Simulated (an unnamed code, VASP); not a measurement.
## Ti2NO2 in two plane-wave programs

One calculation is typed for both programs; each brings its own data sets. How far apart do they land? The cell is taken from a series of runs on this material, whose earlier steps may have relaxed, scaled, displaced or heated it; both programs get it as it stands.

Calculated with the unnamed code; plane waves, with VASP 6.6.1 beside it; PBEsol.

### 1. Set-up

The cell holds 5 atoms: 1 N, 2 Ti and 2 O. Its edges and angles: a = 2.984 Å, b = 2.969 Å, c = 32.600 Å, α = 90.0°, β = 90.0°, γ = 120.2°. It derives from Ti2NO2. Vacuum lies along c.

Structure file:

```xyz
5
Lattice="2.9844 0.0000 0.0000 -1.4922 2.5664 0.0000 0.0000 0.0000 32.6000" Properties=species:S:1:pos:R:3
N     0.0000    0.0000   10.0000
Ti    0.0000    1.6356   11.2554
Ti    1.4923    0.9308    8.7446
O     1.4922    0.8878   12.1865
O     0.0000    1.6786    7.8135
```

### 2. VASP: zone-centre phonons, PBEsol

Second derivatives magnify differences that forces hide, and they need a tight electronic threshold.

Lines of VASP's logs that name or quote its potential files are left out.

File INCAR:

```
SYSTEM = Ti2NO2
PREC = Accurate
ENCUT = 600
EDIFF = 1E-08
NELM = 120
ISMEAR = 1
SIGMA = 0.2
LREAL = .FALSE.
ALGO = Normal
GGA = PS
NBANDS = 26
LASPH = .TRUE.
LORBIT = 11
LWAVE = .FALSE.
LCHARG = .FALSE.
ISIF = 2
LDIPOL = .TRUE.
IDIPOL = 3
DIPOL = 0.5 0.5 0.307
LVHAR = .TRUE.
IBRION = 8
GGA_COMPAT = .FALSE.
NELMDL = -8
KPAR = 2
```

File POSCAR:

```
Ti2NO2
1.0
    2.9844070959      0.0000171087      0.0000000000
   -1.4921887005      2.5663533530      0.0000000000
    0.0000000000      0.0000000000     32.6000000000
N Ti O
1 2 2
Direct
    0.0000000000      0.0000000000      0.3067484663
    0.3186369757      0.6373062886      0.3452572157
    0.6813630243      0.3626937114      0.2682397169
    0.6729565196      0.3459174526      0.3738198699
    0.3270434804      0.6540825474      0.2396770626
```

File KPOINTS:

```
Automatic mesh
0
Gamma
14 14 1
0 0 0
```

PAW data sets: N, Ti_sv and O (PBE family, release 64).

Run with:

```console
$ mpirun -np 2 vasp_std
```

Numbers of over 12 decimals in the logs are rounded to 6 here.

The program printed:

```text
[banner, memory and clock lines left out]
running    2 mpi-ranks, on    1 nodes
 distrk:  each k-point on    1 cores,    2 groups
 distr:  one band on    1 cores,    1 groups

 POSCAR found type information on POSCAR N TiO
 POSCAR found :  3 types and       5 ions
|                                                                             |
|               ----> ADVICE to this user running VASP <----                  |
|                                                                             |
|     You enforced a specific xc type in the INCAR file but a different       |
|     [... a line on the potential file left out ...]
|     I HOPE YOU KNOW WHAT YOU ARE DOING!                                     |
|                                                                             |

|                                                                             |
|           W    W    AA    RRRRR   N    N  II  N    N   GGGG   !!!           |
|           W    W   A  A   R    R  NN   N  II  NN   N  G    G  !!!           |
|           W    W  A    A  R    R  N N  N  II  N N  N  G       !!!           |
|           W WW W  AAAAAA  RRRRR   N  N N  II  N  N N  G  GGG   !            |
|           WW  WW  A    A  R   R   N   NN  II  N   NN  G    G                |
|           W    W  A    A  R    R  N    N  II  N    N   GGGG   !!!           |
|                                                                             |
|     Inconsistent Bravais lattice types found for crystalline and            |
|     reciprocal lattice:                                                     |
|                                                                             |
|        Crystalline: base centered orthorhombic                              |
|        Reciprocal : simple monoclinic                                       |
|                    (instead of base centered orthorhombic)                  |
|                                                                             |
|     In most cases this is due to inaccuracies in the specification of       |
|     the crytalline lattice vectors.                                         |
|                                                                             |
|     Suggested SOLUTIONS:                                                    |
|      ) Refine the lattice parameters of your structure,                     |
|      ) and/or try changing SYMPREC.                                         |
|                                                                             |

 LDA part: xc-table for (Slater+PW92), standard interpolation
 POSCAR, INCAR and KPOINTS ok, starting setup
 FFT: planning ... GRIDC
 FFT: planning ... GRID_SOFT
 FFT: planning ... GRID
 WAVECAR not read
 entering main loop
       N       E                     dE             d eps       ncg     rms          rms(c)
DAV:   1     0.512967738012E+03    0.51297E+03   -0.21686E+04  6192   0.150E+03
DAV:   2     0.261000972940E+02   -0.48687E+03   -0.47825E+03  6616   0.424E+02
DAV:   3    -0.534986664763E+02   -0.79599E+02   -0.78645E+02  7532   0.171E+02
DAV:   4    -0.601517214317E+02   -0.66531E+01   -0.66419E+01  8598   0.470E+01
DAV:   5    -0.605813989540E+02   -0.42968E+00   -0.42964E+00  7520   0.903E+00
DAV:   6    -0.605948926360E+02   -0.13494E-01   -0.13493E-01  8262   0.194E+00
DAV:   7    -0.605954260079E+02   -0.53337E-03   -0.53337E-03  7610   0.274E-01
DAV:   8    -0.605954336314E+02   -0.76235E-05   -0.76235E-05  8252   0.440E-02    0.291E+01
DAV:   9    -0.492595124904E+02    0.11336E+02   -0.98022E+01  6712   0.888E+01    0.119E+01
DAV:  10    -0.485805428574E+02    0.67897E+00   -0.21605E+01  6826   0.357E+01    0.827E+00
DAV:  11    -0.483922795294E+02    0.18826E+00   -0.51082E+00  6914   0.199E+01    0.321E+00
DAV:  12    -0.482552379565E+02    0.13704E+00   -0.10633E+00  7000   0.841E+00    0.926E-01
DAV:  13    -0.482605845892E+02   -0.53466E-02   -0.12231E-01  7004   0.313E+00    0.709E-01
DAV:  14    -0.482554804035E+02    0.51042E-02   -0.22404E-02  6880   0.118E+00    0.202E-01
DAV:  15    -0.482548122268E+02    0.66818E-03   -0.68650E-03  7196   0.672E-01    0.103E-01
DAV:  16    -0.482545143131E+02    0.29791E-03   -0.17388E-03  6572   0.267E-01    0.409E-02
DAV:  17    -0.482548731518E+02   -0.35884E-03   -0.71143E-04  6260   0.148E-01    0.330E-02
DAV:  18    -0.482555668021E+02   -0.69365E-03   -0.21237E-04  5620   0.802E-02    0.254E-02
DAV:  19    -0.482557164750E+02   -0.14967E-03   -0.46575E-05  5610   0.375E-02    0.782E-03
DAV:  20    -0.482558750825E+02   -0.15861E-03   -0.27621E-05  6384   0.349E-02    0.111E-02
DAV:  21    -0.482559479727E+02   -0.72890E-04   -0.78123E-06  7294   0.210E-02    0.491E-03
[...]
RMM:   5    -0.883921194123E+00    0.38882E-02   -0.50272E-02 11938   0.115E+00    0.203E-01
RMM:   6    -0.884258597562E+00   -0.33740E-03   -0.11553E-02 12116   0.481E-01    0.853E-02
RMM:   7    -0.885183198318E+00   -0.92460E-03   -0.31992E-03 12238   0.254E-01    0.410E-02
RMM:   8    -0.885855023349E+00   -0.67183E-03   -0.73418E-04 12454   0.126E-01    0.155E-02
RMM:   9    -0.886072214162E+00   -0.21719E-03   -0.16819E-04 13153   0.672E-02    0.724E-03
RMM:  10    -0.886268309373E+00   -0.19610E-03   -0.62230E-05 13007   0.374E-02    0.547E-03
[...]
RMM:   5    -0.359539098402E+00   -0.46506E-03   -0.47684E-04 12329   0.101E-01    0.350E-02
RMM:   6    -0.359535552386E+00    0.35460E-05   -0.13820E-04 11279   0.627E-02    0.968E-03
RMM:   7    -0.359470070045E+00    0.65482E-04   -0.60044E-05 13319   0.344E-02    0.322E-03
RMM:   8    -0.359481337279E+00   -0.11267E-04   -0.20049E-05 13320   0.179E-02    0.187E-03
RMM:   9    -0.359481094627E+00    0.24265E-06   -0.88469E-06 13124   0.980E-03    0.779E-04
RMM:  10    -0.359481538325E+00   -0.44370E-06   -0.82246E-06 13527   0.571E-03    0.323E-04
RMM:  11    -0.359482540839E+00   -0.10025E-05   -0.56821E-06 13558   0.331E-03    0.217E-04
RMM:  12    -0.359482499171E+00    0.41668E-07   -0.46443E-06 13583   0.198E-03    0.115E-04
RMM:  13    -0.359481957070E+00    0.54210E-06   -0.23908E-06 13606   0.122E-03    0.461E-05
RMM:  14    -0.359481713175E+00    0.24390E-06   -0.22383E-06 13755   0.751E-04    0.229E-05
RMM:  15    -0.359481704064E+00    0.91114E-08   -0.85220E-07 13706   0.466E-04    0.122E-05
RMM:  16    -0.359481728851E+00   -0.24787E-07   -0.89443E-07 13829   0.293E-04    0.682E-06
RMM:  17    -0.359481726215E+00    0.26358E-08   -0.37582E-07 13696   0.186E-04    0.126E-05
RMM:  18    -0.359481723500E+00    0.27153E-08   -0.36988E-07 13449   0.122E-04    0.324E-06
RMM:  19    -0.359481713405E+00    0.10094E-07   -0.24539E-07 13888   0.795E-05    0.174E-06
RMM:  20    -0.359481718505E+00   -0.50997E-08   -0.16722E-07 13354   0.526E-05    0.220E-06
RMM:  21    -0.359481716255E+00    0.22502E-08   -0.13157E-07 13292   0.371E-05    0.207E-06
RMM:  22    -0.359481721493E+00   -0.52382E-08   -0.11080E-07 12892   0.267E-05    0.235E-06
RMM:  23    -0.359481719647E+00    0.18460E-08   -0.74122E-08 12700   0.202E-05    0.110E-06
 first order change of Fermi-energy   0.50574E-03
 force on displaced ion       4 direction 1 :  -8.456   0.020  -0.002
 Linear response progress:
  Degree of freedom:   8/  9
       N       E                     dE             d eps       ncg     rms          rms(c)
RMM:   1    -0.369574145006E+00   -0.36957E+00    0.13302E-01 11711   0.336E+00
RMM:   2    -0.351844497429E+00    0.17730E-01   -0.24025E-02  9664   0.893E-01    0.205E-01
RMM:   3    -0.354746701885E+00   -0.29022E-02   -0.92191E-03 10237   0.403E-01    0.168E-01
RMM:   4    -0.355039591120E+00   -0.29289E-03   -0.21036E-03  9742   0.305E-01    0.145E-01
RMM:   5    -0.355837120765E+00   -0.79753E-03   -0.18182E-03  9578   0.210E-01    0.562E-02
RMM:   6    -0.356143911688E+00   -0.30679E-03   -0.64013E-04 12421   0.110E-01    0.182E-02
RMM:   7    -0.356196541803E+00   -0.52630E-04   -0.18594E-04 13345   0.517E-02    0.599E-03
RMM:   8    -0.356181919190E+00    0.14623E-04   -0.56093E-05 13189   0.265E-02    0.380E-03
RMM:   9    -0.356166712890E+00    0.15206E-04   -0.14721E-05 13313   0.148E-02    0.197E-03
RMM:  10    -0.356169610483E+00   -0.28976E-05   -0.11007E-05 13382   0.842E-03    0.916E-04
RMM:  11    -0.356173889419E+00   -0.42789E-05   -0.13841E-05 13461   0.492E-03    0.238E-04
RMM:  12    -0.356174121863E+00   -0.23244E-06   -0.39226E-06 13698   0.290E-03    0.209E-04
RMM:  13    -0.356174088899E+00    0.32963E-07   -0.44956E-06 13376   0.172E-03    0.131E-04
RMM:  14    -0.356173722282E+00    0.36662E-06   -0.21825E-06 13597   0.106E-03    0.568E-05
RMM:  15    -0.356173467134E+00    0.25515E-06   -0.83159E-07 12697   0.719E-04    0.514E-05
RMM:  16    -0.356173619014E+00   -0.15188E-06   -0.98997E-07 13284   0.471E-04    0.628E-05
RMM:  17    -0.356173603129E+00    0.15885E-07   -0.50465E-07 13083   0.297E-04    0.214E-05
RMM:  18    -0.356173613044E+00   -0.99150E-08   -0.29475E-07 13465   0.190E-04    0.930E-06
RMM:  19    -0.356173605810E+00    0.72344E-08   -0.21404E-07 13171   0.122E-04    0.660E-06
RMM:  20    -0.356173595947E+00    0.98632E-08   -0.16374E-07 12047   0.103E-04    0.688E-06
RMM:  21    -0.356173590244E+00    0.57027E-08   -0.11858E-07 13742   0.573E-05    0.586E-06
RMM:  22    -0.356173596219E+00   -0.59750E-08   -0.86000E-08 12135   0.389E-05    0.271E-06
 first order change of Fermi-energy   0.57980E+00
 force on displaced ion       4 direction 2 :  -0.023  -6.134   0.474
 Linear response progress:
  Degree of freedom:   9/  9
       N       E                     dE             d eps       ncg     rms          rms(c)
RMM:   1    -0.566579652595E+00   -0.56658E+00   -0.47771E-01 14543   0.615E+00
RMM:   2    -0.406927811845E+00    0.15965E+00   -0.17395E-01  8761   0.281E+00    0.616E-01
RMM:   3    -0.439956081433E+00   -0.33028E-01   -0.49741E-02 10263   0.239E+00    0.167E+00
RMM:   4    -0.392008312479E+00    0.47948E-01   -0.33467E-02  8509   0.143E+00    0.279E-01
RMM:   5    -0.391335093408E+00    0.67322E-03   -0.74234E-03  9819   0.479E-01    0.995E-02
RMM:   6    -0.391925466376E+00   -0.59037E-03   -0.90242E-04 10962   0.201E-01    0.697E-02
RMM:   7    -0.392003408077E+00   -0.77942E-04    0.41493E-05  9632   0.127E-01    0.211E-02
RMM:   8    -0.391994664606E+00    0.87435E-05    0.17100E-04 11858   0.633E-02    0.109E-02
RMM:   9    -0.391992404526E+00    0.22601E-05    0.21288E-04 12360   0.367E-02    0.479E-03
RMM:  10    -0.392027585161E+00   -0.35181E-04    0.10483E-04 12438   0.174E-02    0.388E-03
RMM:  11    -0.392036025979E+00   -0.84408E-05    0.65494E-05 12361   0.110E-02    0.111E-03
RMM:  12    -0.392048320871E+00   -0.12295E-04    0.45231E-05 12471   0.739E-03    0.195E-03
RMM:  13    -0.392052793832E+00   -0.44730E-05    0.17274E-05 13318   0.398E-03    0.816E-04
RMM:  14    -0.392053817465E+00   -0.10236E-05    0.14854E-05 12726   0.244E-03    0.678E-04
[...]
RMM:  19    -0.392054631189E+00    0.59770E-06    0.12606E-06 12333   0.292E-04    0.616E-05
RMM:  20    -0.392054254671E+00    0.37652E-06    0.40917E-07 12141   0.224E-04    0.773E-06
RMM:  21    -0.392053984072E+00    0.27060E-06    0.58153E-07 13341   0.129E-04    0.690E-06
RMM:  22    -0.392053920679E+00    0.63393E-07    0.31500E-07 13550   0.735E-05    0.111E-05
RMM:  23    -0.392053778405E+00    0.14227E-06    0.22285E-07 11900   0.558E-05    0.254E-06
RMM:  24    -0.392053728825E+00    0.49580E-07    0.18513E-07 12373   0.374E-05    0.439E-06
RMM:  25    -0.392053706807E+00    0.22018E-07    0.16512E-07 12941   0.248E-05    0.218E-06
RMM:  26    -0.392053710005E+00   -0.31989E-08    0.34239E-08 13345   0.148E-05    0.623E-07
 first order change of Fermi-energy  -0.33281E+01
 force on displaced ion       4 direction 3 :   0.006   0.010  -8.510
 Linear response finished
```

### A fault in the set-up: the dipole correction in a response run

The input of VASP's phonon run in step 2 combines linear response (IBRION = 8) with the dipole correction (LDIPOL). VASP doesn't warn of that, but in this version the combination can spoil the modes that move atoms along the normal. The modes show it: a free slab can be moved in any direction at no cost, so three of them must be zero, yet only two lie within 10 cm⁻¹ of zero.

The rerun leaves the dipole correction out. Changes to INCAR:

```diff
-LDIPOL = .TRUE.
-IDIPOL = 3
-DIPOL = 0.5 0.5 0.307
-LVHAR = .TRUE.
-KPAR = 2
+KPAR = 16
```

KPAR shares the k points among the ranks. The runs of the test:

| run | LDIPOL |
| --- | --- |
| first run | on |
| rerun | off |
| finite displacements | on |

The modes in cm⁻¹, with imaginary ones negative and each column sorted, so that a row need not be the same vibration throughout:

| no. | first run | rerun | finite displacements |
| --- | --- | --- | --- |
| 1 | -579.6 | -0.3 | -0.2 |
| 2 | -0.5 | -0.2 | -0.1 |
| 3 | -0.3 | -0.2 | -0.1 |
| 4 | 88.7 | 87.6 | 88.2 |
| 5 | 158.7 | 158.3 | 158.2 |
| 6 | 290.5 | 287.5 | 287.2 |
| 7 | 306.9 | 305.8 | 305.5 |
| 8 | 364.6 | 364.6 | 365.0 |
| 9 | 377.3 | 373.9 | 373.4 |
| 10 | 381.5 | 381.2 | 381.7 |
| 11 | 488.6 | 488.6 | 488.5 |
| 12 | 546.7 | 535.0 | 532.9 |
| 13 | 592.9 | 592.7 | 592.5 |
| 14 | 611.3 | 610.4 | 603.9 |
| 15 | 777.3 | 662.1 | 660.0 |

Finite displacements (IBRION = 6) are an independent check, and do work with the dipole correction. Row by row, the rerun and that check differ by at most 6.5 cm⁻¹. The first run was on 2 MPI ranks of Intel Xeon 6975P-C (Granite Rapids), shared host. The new runs used another build of VASP 6.6.1, on 16 MPI ranks of AMD EPYC (Zen 3) in a virtual machine, shared host.

Row by row, the first run and the rerun differ most at no. 1 (-579.6 against -0.3 cm⁻¹), no. 12 (546.7 against 535.0 cm⁻¹) and no. 15 (777.3 against 662.1 cm⁻¹). The new values replace the first ones. The other numbers above are still those of the first settings.

(Continued in part 2 of 2.)

[Lines on the potential files, build, host, timing and source positions are cut from VASP's logs without a mark.]

[Logs are printed without paths, hosts, clocks, repeated set-up lines and the standing remarks that a program may print on its own settings, such as how far it seeks lower states.]

[Hosts, paths, dates, database ids (printed as entryN), source tags and the programs' standing remarks are cut or masked in the printed files.]

[VASP runs that did not converge can be left out without a line of their own.]
